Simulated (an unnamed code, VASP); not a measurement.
**Al2O3 (Corundum) in two plane-wave programs**

Aim: how closely do two programs agree when they are given the same cell, functional and k mesh? The cell is taken from a series of runs on this material, whose earlier steps may have relaxed, scaled, displaced or heated it; both programs get it as it stands.

Method: plane waves, with VASP 6.6.1 beside it; G0W0 gap at HSE06 form with 35 % exact exchange, screening 0.2078 1/A, in the unnamed code.

### 1. The starting structure

It takes space group R-3c (No. 167, trigonal). The conventional cell has a = 4.760 Å, b = 4.760 Å, c = 12.996 Å, α = 90.00°, β = 90.00°, γ = 120.00°. Nearest to Al lie 6 O at 1.85 to 1.97 Å. Nearest to O lie 4 Al at 1.85 to 1.97 Å. Farther neighbours and most contacts between anions are not listed.

### 2. The unnamed code: G0W0 gap, HSE06 form with 35 % exact exchange, screening 0.2078 1/A

The unnamed code runs on its PAW soft_1 files.

Quasiparticle shifts depend on high empty states and on the cores, so they are the hardest test of two PAW sets.

input.yaml reads:

```yaml
crystal:
  lattice:
    - [2.38025, 1.3742379782, 4.3318666667]
    - [-2.38025, 1.3742379782, 4.3318666667]
    - [0.0, -2.7484759565, 4.3318666667]
  atoms:
    - { symbol: Al, position: [0.35216, 0.35216, 0.35216] }
    - { symbol: Al, position: [0.14784, 0.14784, 0.14784] }
    - { symbol: Al, position: [0.64784, 0.64784, 0.64784] }
    - { symbol: Al, position: [0.85216, 0.85216, 0.85216] }
    - { symbol: O, position: [0.55668, 0.94332, 0.25] }
    - { symbol: O, position: [0.25, 0.55668, 0.94332] }
    - { symbol: O, position: [0.94332, 0.25, 0.55668] }
    - { symbol: O, position: [0.44332, 0.05668, 0.75] }
    - { symbol: O, position: [0.75, 0.44332, 0.05668] }
    - { symbol: O, position: [0.05668, 0.75, 0.44332] }
kpoints:
  mp_grid: { grid: [4, 4, 4] }
hamiltonian:
  xc:
    exchange: pbe
    correlation: pbe
    exx: { coeff: 0.35, omega: 0.2078 }
  pseudopotentials: { kind: paw, paw: { folder: soft_1 } }
scf:
  occupations: { method: fixed }
gw:
  n_empty_bands: 354
  ecut_chi: 150.0
  qp_bands: [v3, c3]
  qp_kpoints: band_edges
  screening: { model: contour_deformation }
```

Started as:

```sh
$ dft run input.yaml --threads 4 --pin off --max-ram 138240MiB --backend cuda --events-out ev --progress --plain --runs-dir out --devices 1 --max-vram 26GiB
```

Numbers of over 12 decimals in the logs are rounded to 6 here.

Output:

```text
GPUs: using 1 of 1 available (devices: 1).
Engine: dft, x86_64-unknown-linux-gnu
Pseudopotentials: kind: paw
Pseudopotential: Al, paw, valence charge 3, recommended cutoff 420 eV (normal), soft_1/Al.paw
Pseudopotential: O, paw, valence charge 6, recommended cutoff 420 eV (normal), soft_1/O.paw
Functional definition: unnamed
  parameter a_1 = 0.35
  parameter omega_1 = 0.2078/angstrom
  exchange = pbe_x + (-a_1)*pbe_x_sr(omega_1) + a_1*exact_x_sr(omega_1)
  correlation = pbe_c
davidson cushion auto → on  (no smearing: the cushion is to keep the highest requested band from converging to the state above it; pin scf.eigensolver.cushion to override)
device memory: the entry about to start is reckoned to put 2.1 GiB on a device that reports 69.5 GiB free (of which the cap on the GPU budget leaves the run 26.0 GiB)
GPU FFT provider: cuFFT
GPU libraries: cuBLAS 13.8.2, cuFFT 12.4.0, cuSOLVER 12.3.4
Crystal: 10 atoms, lattice volume = 85.018 Å³
Basis set: ecut = 420 eV, 1653 PW (Γ)
Bands: 34, of which v1, the nominal top of the filled ones, is band 24 counted from 1 (23 counted from 0)
Symmetry: 12 space group operations
Space group: R-3c (ITA 167), of the structure as read, at distance tolerance 4.4e-5 Å
k-points: 13 of 64
Non-local potential: Al, projectors of the file, l = 0: 2, l = 1: 2, l = 2: 1
Non-local potential: O, projectors of the file, l = 0: 2, l = 1: 2, l = 2: 1
PAW form: soft (Blöchl's): semilocal exchange-correlation on the pseudo side does not see the compensation charge
PAW frozen core: Al, regenerated for the run's functional, and the local potential with it (the file was generated under x = pbe(κ = 0.804, μ = 0.219515), c = pbe(β = 0.066725))
PAW frozen core: O, regenerated for the run's functional, and the local potential with it (the file was generated under x = pbe(κ = 0.804, μ = 0.219515), c = pbe(β = 0.066725))
PAW one-centre angular grid: Al, 110 points (default); XC on 64 Gauss nodes
PAW one-centre angular grid: O, 110 points (default); XC on 96 Gauss nodes
Initial density: superposition of atomic densities (chi_scale 0.1, normalization cell, long waves kept (reshape's long-wave potential 0.00 eV rms))
Initial wavefunctions: pseudopotential atomic-orbital guess
GPU buffer pool allocated for 46656 grid points (all kernels)
GPU transforms: local potential and band sums: pruned to the plane-wave sphere, on 36×36×36
Functional: x = pbe(κ = 0.804, μ = 0.219515), c = pbe(β = 0.066725), warm-up for x = pbe(κ = 0.804, μ = 0.219515) + 0.35 (exact − pbe) at short range (hse, ω = 0.2078 Å⁻¹), c = pbe(β = 0.066725)
SCF iter   1: F=—  HF=-5573.279684 eV  |F-HF|=—  |Δ(HF+E_count)|=         —  Δρ=1.32e-1  dr2=1.38e1  ethr=1.00e-1  ⟨swp⟩=5.2  Hψ=1597  notcnv=0
preconditioner: auto → none  [insulator: Δε(μ)=7.233 eV  Ē_g=18.529 eV  n_scr=20 (ndim 8)  ℏωp=27.9 eV  f_vac=0.000]
SCF iter   2: F=—  HF=-5569.994169 eV  |F-HF|=—  |Δ(HF+E_count)|=    3.29e0  Δρ=6.81e-2  dr2=1.62e0  ethr=2.88e-2  ⟨swp⟩=3.6  Hψ=1241  notcnv=0
SCF iter   3: F=—  HF=-5569.581055 eV  |F-HF|=—  |Δ(HF+E_count)|=   4.13e-1  Δρ=2.11e-2  dr2=1.69e-1  ethr=3.37e-3  ⟨swp⟩=3.3  Hψ=1139  notcnv=0  defer=2
iter 4 solved again at ethr=5.23e-6 eV; its pass at ethr=3.52e-4 eV (dr2=2.51e-3 eV) is discarded
SCF iter   4: F=-5569.600982 eV  HF=-5569.602289 eV  |F-HF|=1.31e-3  |Δ(HF+E_count)|=   2.12e-2  Δρ=1.83e-3  dr2=2.53e-3  ethr=5.23e-6  ⟨swp⟩=4.8  Hψ=2519  notcnv=0
SCF 1 stopped early in 4 iterations: F = -5569.600982 eV  dr2 = 2.53e-3
  greatest PAW one-centre occupation: 0.858 electrons in one spin orbital (limit 2), on the O atom at site 9 (counted from 0), in its partial waves of l = 0
device memory: the entry about to start is reckoned to put 2.5 GiB on a device that reports 69.5 GiB free (of which the cap on the GPU budget leaves the run 26.0 GiB)
GPU FFT provider: cuFFT
GPU libraries: cuBLAS 13.8.2, cuFFT 12.4.0, cuSOLVER 12.3.4
Initial density: handed on by an earlier stage of this run
Initial wavefunctions: those handed on with the density
GPU buffer pool allocated for 46656 grid points (all kernels)
GPU transforms: local potential and band sums: pruned to the plane-wave sphere, on 36×36×36
Functional: x = pbe(κ = 0.804, μ = 0.219515) + 0.35 (exact − pbe) at short range (hse, ω = 0.2078 Å⁻¹), c = pbe(β = 0.066725)
Exchange kernel: α = 0.3500, screened, ω = 0.2078 Å⁻¹, Wigner–Seitz truncation, v(0) = 1044.1212 eV·Å³, q-mesh 4×4×4, nearest image of the exchange supercell L = 19.04 Å, pair-density grid 24×24×24, without the augmentation charges, whose exchange is taken in its separable form by FFT convolution over the k-point mesh (sized by the pseudopotential files, 27×27×32 at the most), smooth part of the exact exchange by density-matrix convolution in up to 1.60 GiB of GPU memory as planned if the GPU has room (build and FFT work areas not counted)
Frozen-core exchange: fock
[...]
Harris-Foulkes:  -5571.719397 eV  (|F-HF|=3.68e-9)
Internal energy: -5571.719397 eV  (E = F + TS)
E sigma→0 (E₀):  -5571.719397 eV
Fermi energy:    5.907905 eV
--- Per-component energies (eV) ---
  E_band       = -56.711021
  E_kinetic    = 1151.564296
  E_local      = -1962.331705  (includes V_loc(G=0)·N_el)
  E_nonlocal   = 339.045484
  E_hartree    = 751.256992
  E_xc         = -431.846421
  E_vxc        = -490.118228  (∫ρ·V_xc dr)
  E_exx        = -191.249092  (= α·E_x^exact, valence–valence)
  E_paw        = -2829.960264  (= ΣΔE_a)
  E_vpaw       = -214.889098  (= ΣTr[D̂ρ^β])
  E_aug_tail   = 0.004669  (compensation charges beyond the density's cutoff)
  E_ewald      = -2397.730569
  E_core_change = -0.472786  (= ΣΔE_core)
  E_smearing   = -0.000000  (= −TS)
  E_closure    = 0.000000  (closes the sum)
  Σ components = -5571.719397   (vs F -5571.719397, Δ=0.00e0)
--- Band table (eV; the first three rows and the last of 13) ---
  k-point 0: bands = [... 20 lower, 5.2749, 5.8432, 5.8432, 5.9079, 14.7601, 17.7532, 19.6215, 20.3119, ... 2 higher]
  k-point 1: bands = [... 20 lower, 4.9995, 5.3623, 5.7065, 5.7618, 16.0746, 18.8097, 18.8411, 19.5017, ... 2 higher]
  k-point 2: bands = [... 20 lower, 4.8354, 4.8354, 5.5545, 5.5545, 18.1617, 18.1617, 18.3897, 18.3897, ... 2 higher]
  k-point 12: bands = [... 20 lower, 5.4542, 5.4542, 5.4542, 5.4542, 17.3382, 17.3382, 19.7987, 19.7987, ... 2 higher]
  guard bands above this table: 4 of the run's 34 bands. The solve was not asked for them (output.publish_guard_bands: true or output.eigenvalues: true publishes all)
--- G₀W₀: contour deformation, 5 samples at zero and on the imaginary axis and 2 off it, 64 q-points, 354 empty bands' worth ---
  eigenvalues of the whole cell's RPA ε∞ on this k-mesh (on a slab, of 1 + 4πα/V) = 2.5826, 2.5989, 2.5989; static W/v taken at q = 0 is 0.385544
  bands read: the sum over 378 bands ends inside a degenerate multiplet in 2 slots, whose members it reads at an even weight; the widest, k=12: bands 377 to 380 (counted from 1) at 2/4 each
  gw.qp_kpoints: band_edges: 11 of 13 stored k-points solved, in 1 pass; an edge of the gap read off the rows below is read off those points alone
    valence top: of the k-points left out ik 10 came nearest to being solved in a further pass, in band 24 (counted from 1, as in the quasiparticle table): it holds the edge there only if its correction is more favourable than any solved in that band by at least 0.588 eV; those differ by 0.049 eV
    conduction bottom: of the k-points left out ik 10 came nearest to being solved in a further pass, in band 25 (counted from 1, as in the quasiparticle table): it holds the edge there only if its correction is more favourable than any solved in that band by at least 2.811 eV; those differ by 0.269 eV
    ik  band        ε_KS         Σx   Σc(E_QP)       V_xc       Z   E_QP_lin       E_QP  E_QP is
     0    22      5.8432   -26.9974     3.6253   -23.1620  0.8409     5.6330     5.6332  root
     0    23      5.8432   -26.9974     3.6253   -23.1620  0.8409     5.6330     5.6332  root
     0    24      5.9079   -26.9568     3.5890   -23.1671  0.8414     5.7071     5.7073  root
     0    25     14.7601   -10.7898    -3.6845   -15.4093  0.8773    15.6978    15.6951  root
     0    26     17.7532    -7.5465    -3.9977   -12.3731  0.8818    18.5844    18.5821  root
     0    27     19.6215    -9.5828    -4.1668   -14.8844  0.8747    20.7611    20.7562  root
     1    22      5.3623   -26.5807     3.7283   -22.6015  0.8388     5.1111     5.1114  root
     1    23      5.7065   -26.8373     3.6614   -22.9503  0.8402     5.4806     5.4809  root
     1    24      5.7618   -26.8380     3.6382   -22.9829  0.8405     5.5447     5.5449  root
     1    25     16.0746   -11.2295    -3.7334   -15.9633  0.8723    17.0782    17.0749  root
     1    26     18.8097    -8.9004    -4.0815   -13.9933  0.8773    19.8248    19.8211  root
     1    27     18.8411    -8.1272    -4.0565   -13.0867  0.8765    19.7471    19.7441  root
     2    22      4.8354   -26.2092     3.7942   -22.1154  0.8375     4.5354     4.5358  root
     2    23      5.5545   -26.6484     3.7059   -22.7023  0.8393     5.3140     5.3143  root
     2    24      5.5545   -26.6484     3.7059   -22.7023  0.8393     5.3140     5.3143  root
     2    25     18.1617    -8.7556    -3.9556   -13.6019  0.8745    19.0552    19.0524  root
     2    26     18.1617    -8.7556    -3.9556   -13.6019  0.8745    19.0552    19.0524  root
     2    27     18.3897    -9.8924    -4.0745   -15.0086  0.8734    19.4353    19.4314  root
     3    22      5.1759   -26.4142     3.7838   -22.3627  0.8377     4.9078     4.9082  root
     3    23      5.6017   -26.7353     3.6360   -22.8679  0.8406     5.3701     5.3704  root
     3    24      5.6923   -26.8515     3.6609   -22.9629  0.8403     5.4645     5.4648  root
     3    25     16.3554   -11.1926    -3.7564   -15.9539  0.8715    17.3637    17.3603  root
     3    26     18.8581    -8.0730    -4.0428   -13.0028  0.8757    19.7480    19.7451  root
     3    27     18.8838    -9.0064    -4.0863   -14.1163  0.8769    19.9113    19.9075  root
[...]
9    26     18.3012   -11.0131    -4.0339   -16.1297  0.8671    19.3883    19.3839  root
     9    27     18.4081    -6.8553    -3.9715   -11.6164  0.8813    19.2000    19.1978  root
    12    22      5.4542   -26.7620     3.6858   -22.8326  0.8398     5.2104     5.2107  root
    12    23      5.4542   -26.7620     3.6858   -22.8326  0.8398     5.2104     5.2107  root
    12    24      5.4542   -26.7620     3.6858   -22.8326  0.8398     5.2104     5.2107  root
    12    25     17.3382    -9.7917    -3.9110   -14.6430  0.8731    18.2816    18.2785  root
    12    26     17.3382    -9.7917    -3.9110   -14.6430  0.8731    18.2816    18.2785  root
    12    27     19.7987    -6.8457    -4.1330   -11.8185  0.8824    20.6411    20.6385  root
```

Wall time 52 s (1 × NVIDIA H100 80GB HBM3 (shared by up to 3 runs) with 4 threads of AMD EPYC 7R13 (Zen 3), shared host); peak memory 1.8 GiB.

In the SCF lines HF is the Harris–Foulkes energy and dr2 the Hartree energy of the density residual, in eV; the loop may stop once dr2 is under the threshold and the program's other checks hold. Hψ counts applications of the Hamiltonian.

### Correction: the share of exact exchange, and the frequency grid

This part doesn't show the input or log of the run discussed here.

The two programs did not start from the same functional. The comparison was meant to have 35 % exact exchange, as the headings say and as the unnamed code was given, but the INCAR of VASP's G0W0 run has AEXX = 0.25. That is a valid input, so VASP had no reason to object, and the first comparison says nothing about the programs. The ground state, the empty bands and the GW step all have to be run again with the right share.

The frequency grid is coarse too. The input set NOMEGA = 64 and nothing else about the grid, which reaches 275 eV with a spacing of 0.62 eV near 10 eV. A coarse grid also brings a wide broadening, because the default CSHIFT goes as OMEGAMAX/NOMEGA, and that shifts the quasiparticle levels.

The rerun takes more frequencies, sets the end of the grid's dense part (OMEGAMAX), and fixes CSHIFT so that grid and broadening can be tested one at a time. After a fresh ground state and empty bands, the GW step runs with these changes:

```diff
-AEXX = 0.25
+AEXX = 0.35
-HFSCREEN = 0.2
+HFSCREEN = 0.2078
-NOMEGA = 64
+NOMEGA = 384
+MAXMEM = 1400
+OMEGAMAX = 30
+CSHIFT = 0.2
```

MAXMEM only caps each rank's memory. Started by `mpirun -np 16 vasp_std`, it gives these band edges in OUTCAR:

```text
 k-point   1 :       0.0000    0.0000    0.0000
  band No.  KS-energies  QP-energies   sigma(KS)   V_xc(KS)     V^pw_x(r,r')   Z            occupation Imag(sigma)
    ...
     24       3.3366       3.2143     -22.1052     -21.9596     -25.7272       0.8407       2.0000       0.0176
     25      12.1745      13.1125     -11.6742     -12.7445      -8.1364       0.8763       0.0000      -0.0234
```

All runs of the test:

| run | NOMEGA | OMEGAMAX (eV) | CSHIFT (eV) | spacing near 10 eV (eV) | gap (eV) |
| --- | --- | --- | --- | --- | --- |
| first run | 64 | default | default | 0.62 | 9.628 |
| with AEXX mended | 64 | default | default | 0.64 | 9.908 |
| test | 192 | 30 | 0.4 | 0.30 | 9.904 |
| test | 192 | 30 | 0.2 | 0.30 | 9.899 |
| rerun | 384 | 30 | 0.2 | 0.15 | 9.898 |

Doubling the grid from 192 to 384 points moves the gap by 1 meV. Halving the broadening from 0.4 to 0.2 eV moves it by 5 meV. The rerun is thus converged in the frequency integration to about 0.02 eV. The first run was on 8 MPI ranks of Intel Xeon 6975P-C (Granite Rapids), shared host. The new runs used another build of VASP 6.6.1, on 16 MPI ranks of AMD EPYC (Zen 3) in a virtual machine, shared host.

The quasiparticle gap on this mesh is 9.90 eV, not 9.63 eV: the first set-up put it 0.27 eV (3 %) too low. The reruns keep the bands, response cutoff and k mesh of the first, so they say nothing about convergence in those.

(Continued in part 2 of 2.)

[Lines on the potential files, build, host, timing and source positions are cut from VASP's logs without a mark.]

[Logs are printed without paths, hosts, clocks, repeated set-up lines and the standing remarks that a program may print on its own settings, such as how far it seeks lower states.]

[Hosts, paths, dates, database ids (printed as entryN), source tags and the programs' standing remarks are cut or masked in the printed files.]
